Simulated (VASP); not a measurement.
# Compounds in the rock-salt structure: supercell bands unfolded

PBE, bands of a supercell unfolded onto the primitive cell, VASP 6.6.1. Cutoff, mesh and other numerical settings are chosen for each system.

| System | k mesh | Gap after unfolding (eV) | Smallest direct gap after unfolding (eV) |
|---|---|---|---|
| MgO | 6 × 6 × 6 | 4.86 | 4.86 |
| NaF | 6 × 6 × 6 | 6.28 | 6.28 |
| CdS | 3 × 3 × 3 | 0.25 | 1.53 |
| BaS | 4 × 4 × 4 | 2.11 | 2.24 |
| KCl | 2 × 2 × 2 | 5.19 | 5.19 |
| MgSe | 3 × 3 × 3 | 1.80 | 2.60 |
| CaSe | 3 × 3 × 3 | 2.02 | 2.95 |
| LiBr | 3 × 3 × 3 | 4.95 | 4.95 |
| AgBr | 5 × 5 × 5 | 0.67 | 2.61 |
| PbTe | 4 × 4 × 4 | 0.73 | 0.73 |
| NaI | 2 × 2 × 2 | 3.64 | 3.64 |

Limits: Spin-orbit coupling is left out, which matters most with heavy elements; not each of these compounds or elements is stable in this structure.

## Input for MgO

INCAR.step1:
```
ALGO = Normal
EDIFF = 1E-6
ENCUT = 450
GGA = PE
ISMEAR = 0
KPAR = 2
LASPH = T
LCHARG = F
LREAL = F
LWAVE = F
NBANDS = 11
NELM = 120
PREC = Accurate
SIGMA = 0.02
```

INCAR.step2:
```
ALGO = Normal
EDIFF = 1E-6
ENCUT = 450
GGA = PE
ISMEAR = 0
LASPH = T
LCHARG = F
LREAL = Auto
LWAVE = T
NBANDS = 26
NCORE = 4
NELM = 120
PREC = Accurate
SIGMA = 0.02
```

INCAR.step3, as INCAR.step2 but for:
```
- LWAVE = T
- NCORE = 4
- NELM = 120
+ ISTART = 1
+ LKPROJ = T
+ LWAVE = F
+ NELM = 3
+ NPAR = 1
```

KPOINTS.step1:
```
k-points
0
Gamma
  12 12 6
```

KPOINTS.step2:
```
k-points
0
Gamma
  6 6 6
```

POSCAR.prim:
```
MgO
1.0
    0.0000000000      2.0970013927      2.0970013927
    2.0970013927      0.0000000000      2.0970013927
    2.0970013927      2.0970013927      0.0000000000
Mg O
1 1
Direct
    0.0000000000      0.0000000000      0.0000000000
    0.5000000000      0.5000000000      0.5000000000
```

POSCAR.step1:
```
MgO
1.0
    0.0000000000      2.0970013927      2.0970013927
    2.0970013927      0.0000000000      2.0970013927
    2.0970013927      2.0970013927      0.0000000000
Mg O
1 1
Direct
    0.0000000000      0.0000000000      0.0000000000
    0.5000000000      0.5000000000      0.5000000000
```

POSCAR.step2:
```
MgO
1.0
    0.0000000000      4.1940027854      4.1940027854
    4.1940027854      0.0000000000      4.1940027854
    2.0970013927      2.0970013927      0.0000000000
Mg O
4 4
Direct
    0.0000000000      0.0000000000      0.0000000000
    0.0000000000      0.5000000000      0.0000000000
    0.5000000000      0.0000000000      0.0000000000
    0.5000000000      0.5000000000      0.0000000000
    0.2500000000      0.2500000000      0.5000000000
    0.2500000000      0.7500000000      0.5000000000
    0.7500000000      0.2500000000      0.5000000000
    0.7500000000      0.7500000000      0.5000000000
```

Commands (each step's output is kept before the next begins):
```
cat potpaw_PBE.64/Mg/POTCAR potpaw_PBE.64/O/POTCAR > POTCAR
cp INCAR.step1 INCAR
cp KPOINTS.step1 KPOINTS
cp POSCAR.step1 POSCAR
mpirun -np 4 vasp_std > vasp.out
rm WAVECAR CHG
cp INCAR.step2 INCAR
cp KPOINTS.step2 KPOINTS
cp POSCAR.step2 POSCAR
mpirun -np 4 vasp_std > vasp.out
cp INCAR.step3 INCAR
mpirun -np 1 vasp_std > vasp.out
```

Run times: 11 timed runs behind this (inputs of 8 to 16 atoms) needed 43 s to 2.4 min of wall time each (median 83 s), on 4 MPI ranks of various Intel Xeon processors. The hosts were shared with other jobs, which can slow a run.

A closer look at the VASP input:

There is a warning in the output of some of the VASP runs behind these results:

```
You have a (more or less) 'small supercell' and for smaller cells
it is recommended to use the reciprocal-space projection scheme!
The real-space optimization is not efficient for small cells and it
is also less accurate ...
Therefore, set LREAL=.FALSE. in the INCAR file.
```

LREAL evaluates the projectors on a real-space grid. That approximation is meant to save time in large cells, and LREAL = .FALSE. avoids its error.

Each run in the table below was done again with the change shown and all else as before. The warning no longer appears. No other runs are compared here.

| run | change | quantity | first run | second run |
| --- | --- | --- | --- | --- |
| NaF, PBE, 6×6×6 mesh | LREAL Auto → .FALSE. | pressure (GPa) | -0.03 | -0.06 |
| AgBr, PBE, 5×5×5 mesh | LREAL Auto → .FALSE. | gap on the k mesh (eV) | 0.67 | 0.67 |
| MgO, PBE, 6×6×6 mesh | LREAL Auto → .FALSE. | gap on the k mesh (eV) | 4.86 | 4.86 |
| TePb, PBE, 4×4×4 mesh | LREAL Auto → .FALSE. | gap on the k mesh (eV) | 0.73 | 0.73 |
| BaS, PBE, 4×4×4 mesh | LREAL Auto → .FALSE. | gap on the k mesh (eV) | 2.11 | 2.11 |

The changes in the table are small in absolute terms, which could only be known by checking.

All runs used VASP 6.6.1, the later ones in a build with local bug fixes. The second runs took 53 s to 297 s each on one core of an Intel Xeon, on a shared host.
